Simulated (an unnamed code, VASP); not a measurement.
**Cross-check of Ge (Germanium) between VASP and the unnamed code**

One calculation is typed for both programs; each brings its own data sets. How far apart do they land? The structure shown comes from an earlier run, which isn't shown and may have moved the atoms alone.

Program: the unnamed code. Level of theory: plane waves, with VASP 6.6.1 beside it; LDA. Results are calculated unless marked as measured.

## (1) The structure

Symmetry: Fd-3m, No. 227, cubic system. The conventional cell has a = 8.284 Å, b = 8.284 Å, c = 8.284 Å, α = 90.00°, β = 90.00°, γ = 90.00°. Nearest to Ge lie 4 Ge at 3.59 Å.

Structure file:

```cif
data_structure
_symmetry_space_group_name_H-M 'P 1'
_symmetry_Int_Tables_number 1
_cell_length_a 5.8579
_cell_length_b 5.8579
_cell_length_c 5.8579
_cell_angle_alpha 60.000
_cell_angle_beta 60.000
_cell_angle_gamma 60.000
_cell_volume 142.14
loop_
_atom_site_label
_atom_site_type_symbol
_atom_site_fract_x
_atom_site_fract_y
_atom_site_fract_z
_atom_site_occupancy
Ge1 Ge 0.00000 0.00000 0.00000 1
Ge2 Ge 0.25000 0.25000 0.25000 1
```

## (2) the unnamed code: elastic constants, LDA

The unnamed code runs on its default PAW (the set named soft_2) files.

Elastic constants are differences of stresses under small strains, so they test the stress and the mesh.

input.yaml reads:

```yaml
crystal:
  lattice:
    - [0.0, 4.1421568782, 4.1421568782]
    - [4.1421568782, 0.0, 4.1421568782]
    - [4.1421568782, 4.1421568782, 0.0]
  atoms:
    - { symbol: Ge, position: [0.0, 0.0, 0.0] }
    - { symbol: Ge, position: [0.25, 0.25, 0.25] }
kpoints:
  mp_grid: { grid: [1, 1, 1] }
hamiltonian:
  xc: lda
scf:
  occupations: { method: gaussian, width: 0.1 }
output:
  forces: true
  stress: true
  eigenvalues: true
elastic:
  mode: relaxed_ion
  stencil: two_point
```

Launch:

```bash
$ dft run input.yaml --threads 4 --pin off --max-ram 8192MiB --backend cpu --events-out ev --progress --plain --runs-dir out
```

Numbers of over 12 decimals in the logs are rounded to 6 here.

The log of the run:

```text
Engine: dft, aarch64-unknown-linux-gnu
Pseudopotentials: kind: paw
Pseudopotential: Ge, paw, valence charge 14, recommended cutoff 420 eV (normal), Ge.paw
Functional definition: SPW92
  exchange = slater_x
  correlation = pw_c
Crystal: 2 atoms, lattice volume = 142.138 Å³
Basis set: ecut = 420 eV, 2733 PW (Γ)
Bands: 18, of which v1, the nominal top of the filled ones, is band 14 counted from 1 (13 counted from 0)
Symmetry: 48 space group operations
Space group: Fd-3m (ITA 227), of the structure as read, at distance tolerance 5.2e-5 Å
k-points: 1
Non-local potential: Ge, projectors of the file, l = 0: 2, l = 1: 2, l = 2: 3, l = 3: 1
PAW form: soft (Blöchl's): semilocal exchange-correlation on the pseudo side does not see the compensation charge
PAW frozen core: Ge, regenerated for the run's functional, and the local potential with it (the file was generated under x = pbe(κ = 0.804, μ = 0.219515), c = pbe(β = 0.066725))
PAW one-centre angular grid: Ge, 590 points (default); XC on 64 Gauss nodes
Initial density: superposition of atomic densities (neutral atoms: chi_scale 0, normalization atom), corrected by the library's trained network
Initial wavefunctions: pseudopotential atomic-orbital guess
Functional: x = slater, c = lda
SCF iter   1: F=—  HF=-8423.501185 eV  |F-HF|=—  |Δ(HF+E_count)|=         —  Δρ=9.58e-3  dr2=3.67e-1  ethr=1.77e-3  ⟨swp⟩=5.0  Hψ=75  notcnv=0
preconditioner: auto → LDOS  [insulator: Δε(μ)=1.404 eV  Ē_g=4.338 eV  σ=0.100 eV  W_gap=0.67  n_scr=14 (ndim 8)  ℏωp=8.8 eV  f_vac=0.322  D(μ)=30.85/eV (n_scr^D=608)  ε∞_Penn≈5.1  β→1.0]
SCF iter   2: F=—  HF=-8423.374213 eV  |F-HF|=—  |Δ(HF+E_count)|=   1.27e-1  Δρ=4.27e-3  dr2=7.57e-2  ethr=1.31e-3  ⟨swp⟩=3.0  Hψ=34  notcnv=0
SCF iter   3: F=—  HF=-8423.371791 eV  |F-HF|=—  |Δ(HF+E_count)|=   2.42e-3  Δρ=2.43e-3  dr2=8.72e-3  ethr=2.70e-4  ⟨swp⟩=2.0  Hψ=28  notcnv=0
SCF iter   4: F=—  HF=-8423.366061 eV  |F-HF|=—  |Δ(HF+E_count)|=   5.73e-3  Δρ=7.77e-4  dr2=8.60e-4  ethr=3.11e-5  ⟨swp⟩=2.0  Hψ=33  notcnv=0
SCF iter   5: F=—  HF=-8423.365789 eV  |F-HF|=—  |Δ(HF+E_count)|=   2.72e-4  Δρ=1.40e-4  dr2=3.44e-5  ethr=3.07e-6  ⟨swp⟩=2.0  Hψ=33  notcnv=0
SCF iter   6: F=—  HF=-8423.365820 eV  |F-HF|=—  |Δ(HF+E_count)|=   3.08e-5  Δρ=1.34e-5  dr2=3.05e-7  ethr=1.23e-7  ⟨swp⟩=2.0  Hψ=33  notcnv=0
SCF iter   7: F=—  HF=-8423.365821 eV  |F-HF|=—  |Δ(HF+E_count)|=   1.25e-6  Δρ=7.29e-7  dr2=8.24e-10  ethr=1.09e-9  ⟨swp⟩=2.0  Hψ=33  notcnv=0
SCF iter   8: F=—  HF=-8423.365821 eV  |F-HF|=—  |Δ(HF+E_count)|=   2.43e-9  Δρ=8.94e-8  dr2=7.22e-12  ethr=2.94e-12  ⟨swp⟩=2.0  Hψ=23  notcnv=0
SCF iter   9: F=-8423.365821 eV  HF=-8423.365821 eV  |F-HF|=1.82e-12  |Δ(HF+E_count)|=  1.09e-11  Δρ=8.77e-9  dr2=4.47e-14  ethr=1.00e-12  ⟨swp⟩=3.0  Hψ=83  notcnv=0
SCF 1 converged in 9 iterations: F = -8423.365821 eV  dr2 = 4.47e-14
  greatest PAW one-centre occupation: 0.998 electrons in one spin orbital (limit 2), on the Ge atom at site 0 (counted from 0), in its partial waves of l = 2
Crystal: 2 atoms, lattice volume = 141.854 Å³
Symmetry: 16 space group operations
Initial density: handed on by an earlier stage of this run
Initial wavefunctions: those handed on with the density
iter 1 solved again at ethr=1.47e-6 eV; its pass at ethr=3.10e-3 eV (dr2=4.11e-4 eV) is discarded
[...]
preconditioner: auto → LDOS  [insulator: Δε(μ)=1.363 eV  Ē_g=4.239 eV  σ=0.100 eV  W_gap=0.65  n_scr=14 (ndim 8)  ℏωp=8.8 eV  f_vac=0.432  D(μ)=30.83/eV (n_scr^D=608)  ε∞_Penn≈5.3  β→1.0]
[...]
SCF iter   9: F=-8426.574126 eV  HF=-8426.574126 eV  |F-HF|=0.00e0  |Δ(HF+E_count)|=  1.82e-12  Δρ=7.07e-9  dr2=4.37e-14  ethr=1.00e-12  ⟨swp⟩=4.0  Hψ=61  notcnv=0
SCF 29 converged in 9 iterations: F = -8426.574126 eV  dr2 = 4.37e-14
relax step  12: F+E_penalty+E_count = -8426.57412561 eV  Δ(F+E_penalty+E_count) = -1.514e-4 eV  max|allowed force component| = 1.122e-4 eV/Å  Δτ_max = 0.0045 Å  (9 SCF iters, accepted)
SCF iter   1: F=—  HF=-8426.574126 eV  |F-HF|=—  |Δ(HF+E_count)|=         —  Δρ=3.24e-7  dr2=1.53e-10  ethr=5.20e-12  ⟨swp⟩=5.0  Hψ=98  notcnv=0
SCF iter   2: F=—  HF=-8426.574126 eV  |F-HF|=—  |Δ(HF+E_count)|=  5.09e-11  Δρ=1.85e-7  dr2=8.72e-11  ethr=5.48e-13 (applied; sched 1.00e-12)  ⟨swp⟩=2.0  Hψ=41  notcnv=0
SCF iter   3: F=—  HF=-8426.574126 eV  |F-HF|=—  |Δ(HF+E_count)|=  3.09e-11  Δρ=4.29e-8  dr2=5.10e-12  ethr=3.11e-13 (applied; sched 1.00e-12)  ⟨swp⟩=3.0  Hψ=33  notcnv=0
SCF iter   4: F=—  HF=-8426.574126 eV  |F-HF|=—  |Δ(HF+E_count)|=  3.64e-12  Δρ=5.40e-9  dr2=1.21e-13  ethr=1.82e-14 (applied; sched 1.00e-12)  ⟨swp⟩=2.0  Hψ=23  notcnv=0
SCF iter   5: F=-8426.574126 eV  HF=-8426.574126 eV  |F-HF|=3.64e-12  |Δ(HF+E_count)|=    0.00e0  Δρ=4.01e-9  dr2=3.08e-14  ethr=1.00e-12  ⟨swp⟩=4.0  Hψ=54  notcnv=0
SCF 30 converged in 5 iterations: F = -8426.574126 eV  dr2 = 3.08e-14
relax step  13: F+E_penalty+E_count = -8426.57412562 eV  Δ(F+E_penalty+E_count) = -1.692e-9 eV  max|allowed force component| = 4.465e-8 eV/Å  Δτ_max = 0.0000 Å  (5 SCF iters, accepted)
iter 1 solved again at ethr=1.00e-12 eV; its pass at ethr=3.10e-3 eV (dr2=5.73e-12 eV) is discarded
SCF iter   1: F=—  HF=-8426.574126 eV  |F-HF|=—  |Δ(HF+E_count)|=         —  Δρ=4.55e-9  dr2=3.15e-14  ethr=1.00e-12  ⟨swp⟩=1.0  Hψ=76  notcnv=0
SCF iter   2: F=—  HF=-8426.574126 eV  |F-HF|=—  |Δ(HF+E_count)|=  1.82e-12  Δρ=9.40e-9  dr2=1.71e-13  ethr=1.00e-12  ⟨swp⟩=4.0  Hψ=58  notcnv=0  recentre
SCF iter   3: F=-8426.574126 eV  HF=-8426.574126 eV  |F-HF|=1.82e-12  |Δ(HF+E_count)|=    0.00e0  Δρ=9.94e-10  dr2=7.16e-16  ethr=1.00e-12  ⟨swp⟩=2.0  Hψ=55  notcnv=0
SCF 31 converged in 3 iterations: F = -8426.574126 eV  dr2 = 7.16e-16
2 of the elastic batch's strained cells closed on another state than the unstrained crystal's, so that the constants are between two states. The farthest is the member of strain η4, δ = -2.0e-3: the two states' filled orbitals part by 1.000, averaged over the k-points, and by 1.000 at one (0: one state; 1: an orbital that one fills and the other leaves empty or, under typed occupations or an excitation over a fill by count, two orbitals of unlike fill that trade places); up to 0.900 and 0.900 are taken as one state's
WARN: C44 and the rest of its column (C14 to C64, from strain 23), every constant that the crystal's symmetry builds from them, which can be the whole tensor where fewer than six strains are applied, and every modulus and the stability verdict built on them may be wrong in sign or size. Seen: in the pair of strain-23 cells at ±0.0020; in the cell at −0.0020 the ions' relaxation parts from the harmonic prediction from its forces and displacements by 37654 %; the limit at this strain's size is 2.00 %. Do: rerun the whole batch at denser k-point meshes (`kpoints.mp_grid`) until the constants change by less than you need. [rest of the remark cut]
SCF converged after 9 iterations
Free energy (F): -8423.365821 eV
Harris-Foulkes:  -8423.365821 eV  (|F-HF|=1.82e-12)
Internal energy: -8423.211558 eV  (E = F + TS)
E sigma→0 (E₀):  -8423.288690 eV
Entropy (-TS):   -0.154262 eV (-77.131 meV/atom)
Fermi energy:    0.020689 eV
--- Per-component energies (eV) ---
  E_band       = -521.870541
  E_kinetic    = 218.111965
  E_local      = -6416.729769  (includes V_loc(G=0)·N_el)
  E_nonlocal   = 832.747838
  E_hartree    = 2789.986007
  E_xc         = -144.038393
  E_vxc        = -121.592588  (∫ρ·V_xc dr)
  E_paw        = -3871.912282  (= ΣΔE_a)
  E_vpaw       = -614.380607  (= ΣTr[D̂ρ^β])
  E_aug_tail   = 0.000616  (compensation charges beyond the density's cutoff)
  E_ewald      = -1835.194192
  E_core_change = 3.816652  (= ΣΔE_core)
  E_smearing   = -0.154262  (= −TS)
  E_closure    = -0.000000  (closes the sum)
  Σ components = -8423.365821   (vs F -8423.365821, Δ=0.00e0)
--- Forces (eV/Å), atoms counted from 1 ---
  atom   1  Ge    -0.00000000     0.00000000    -0.00000000
  atom   2  Ge     0.00000000     0.00000000     0.00000000
  max |Σ_I F_I| component: 4.69e-24 eV/Å
--- Stress (GPa, compression-positive) ---
        0.019838       0.000000      -0.000000
        0.000000       0.019838       0.000000
       -0.000000       0.000000       0.019838
  P = ⅓ Tr σ = 0.0198 GPa (0.198 kbar)
--- Band table (eV) ---
  k-point 0: bands = [... 10 lower, -8.1830, -6.1836, -0.0098, -0.0098, -0.0098, 1.3586, 1.3586, 1.3586]
--- Elastic constants: 2 strain directions × 2 members + reference (group order 48) ---
  dense FFT box of the reference and of every strained cell: 40×40×40
  strains applied: 11, 23; error gains: componentwise 1.00 (the most a stress slope's error grows in a printed constant), spectral 1.73 (1 for all six strains in a standard setting)
  C = ∂σ_k/∂η_j (tension-positive GPa; Voigt order 11 22 33 23 13 12):
       -17.798     19.766     19.766     -0.000     -0.000      0.000
        19.766    -17.798     19.766      0.000     -0.000      0.000
        19.766     19.766    -17.798      0.000      0.000      0.000
         0.000     -0.000     -0.000  -3791.808     -0.000      0.000
         0.000     -0.000     -0.000      0.000  -3791.808     -0.000
        -0.000      0.000     -0.000      0.000      0.000  -3791.808
  reference stress σ⁰ (GPa):     -0.020     -0.020     -0.020     -0.000      0.000     -0.000
  C* (energy form; C + prestress term) asymmetry max|C*_kj − C*_jk| = 1.356e-20 GPa — a small one proves nothing (zero by symmetry where the batch's group is 432, −43m or m−3m); a large one is finite-difference/SCF noise where every solve meets its electron count
  moduli (Voigt/Reuss/Hill, GPa): K = 7.24/7.24/7.24   G = -2282.60/-46.61/-1164.60   E = 66.44   ν = -1.029
  mechanically stable: NO (min eigenvalue of sym C = -3791.81 GPa)
  harmonic check of the ions' relaxations: strain 23: 1 of 1 pair far from harmonic (see the warning)
  the stresses are not corrected for the forces that the relaxations left standing (`elastic.f_tol`)
  strain η (Voigt 11):  stress-route row diagonal C_11 = -17.80 GPa, energy-path curvature d²(F+E_count+ΔE)/dδ²/Ω₀ = -17.63 GPa
         δ    σ_11 (GPa)             F (eV)   n_scf  n_hpsi   n_pw
    -2.000e-3       0.0160       -8423.3658403      10     376   2733   relax 0 steps, max|allowed force component| 7.03e-24 eV/Å
     2.000e-3      -0.0551       -8423.3658639       7     283   2733   relax 0 steps, max|allowed force component| 6.62e-24 eV/Å
  strain η (Voigt 23):  stress-route row diagonal C_44 = -3791.81 GPa, energy-path curvature d²(F+E_count+ΔE)/dδ²/Ω₀ = -1808184.59 GPa
         δ    σ_23 (GPa)             F (eV)   n_scf  n_hpsi   n_pw
    -2.000e-3       7.5836       -8426.5741254       2     148   2733   relax 13 steps, max|allowed force component| 4.72e-8 eV/Å
     2.000e-3      -7.5836       -8426.5741256       3     207   2733   relax 13 steps, max|allowed force component| 4.47e-8 eV/Å
```

Wall time 11 s (4 threads of Arm Neoverse N1, shared host); peak memory 0.29 GiB.

## Rerun: too coarse a k mesh for elastic constants

The input and log of the run discussed here aren't shown above.

The elastic constants of VASP's elastic run of Ge at LDA come from the Γ point alone. They are small differences of stresses, which magnify any error of sampling. Where there is no gap, a strain also moves states across the Fermi level, and with few k points each crossing weighs heavily, so the shear constants above all can be far off. VASP doesn't warn of that. The tensor has a negative eigenvalue, which would make the crystal mechanically unstable.

Below, "first run" is VASP's elastic run of Ge at LDA. The reruns have denser meshes. The cell needs mending first: a single point on a 10×10×10 mesh shows a stress of up to 5.8 GPa on it. It is relaxed there (ISIF = 3; 2 runs), which takes its volume from 71.07 to 22.23 Å³ an atom, and the series runs on that cell. The relaxation frees the cell's shape and the atoms too, within their symmetry. So the new constants are those of the relaxed structure (space group No. 227), which lies 2.572 eV an atom below the first run's on that mesh, and needn't be the material's lowest. Changes from the first run's INCAR to the rerun's:

```diff
+KPAR = 4
```

The rerun's KPOINTS:

```
Automatic mesh
0
Gamma
18 18 18
0 0 0
```

KPAR sets how the ranks divide the work, and VASP may round the number of bands up to suit it. The runs side by side:

| run | k mesh | volume (Å³/atom) | C11 (GPa) | C12 (GPa) | C44 (GPa) |
| --- | --- | --- | --- | --- | --- |
| first run | 1×1×1 | 71.07 | -17.0 | 19.9 | -1.3 |
| the same again | 1×1×1 | 71.07 | -17.0 | 19.9 | -1.3 |
| test | 10×10×10 | 22.23 | 122.9 | 47.4 | 61.4 |
| test | 14×14×14 | 22.23 | 124.0 | 48.1 | 63.0 |
| rerun | 18×18×18 | 22.23 | 124.5 | 48.3 | 63.5 |

The last three rows agree within 2.1 GPa, so the tabulated values have converged to about that. The first run was on 2 MPI ranks of Intel Xeon at 2.60GHz (Ice Lake), shared host. The later ones used another build of VASP 6.6.1, on AMD EPYC (Zen 3, Zen 4 and Zen 5) in virtual machines on shared hosts.

C11 goes from -17.0 to 124.5 GPa, C12 goes from 19.9 to 48.3 GPa and C44 goes from -1.3 to 63.5 GPa. The rerun's tensor is that of a stable crystal, so the instability came from the set-up. The first constants, modes and cell are no properties of Ge. The unnamed code's run of that pair had the same setting and wasn't repeated, so the pair only shows how the two programs differ on such a set-up.

(Continued in part 2 of 2.)

[Lines on the potential files, build, host, timing and source positions are cut from VASP's logs without a mark.]

[Logs are printed without paths, hosts, clocks, repeated set-up lines and the standing remarks that a program may print on its own settings, such as how far it seeks lower states.]

[Hosts, paths, dates, database ids (printed as entryN), source tags and the programs' standing remarks are cut or masked in the printed files.]

[VASP runs that did not converge can be left out without a line of their own.]
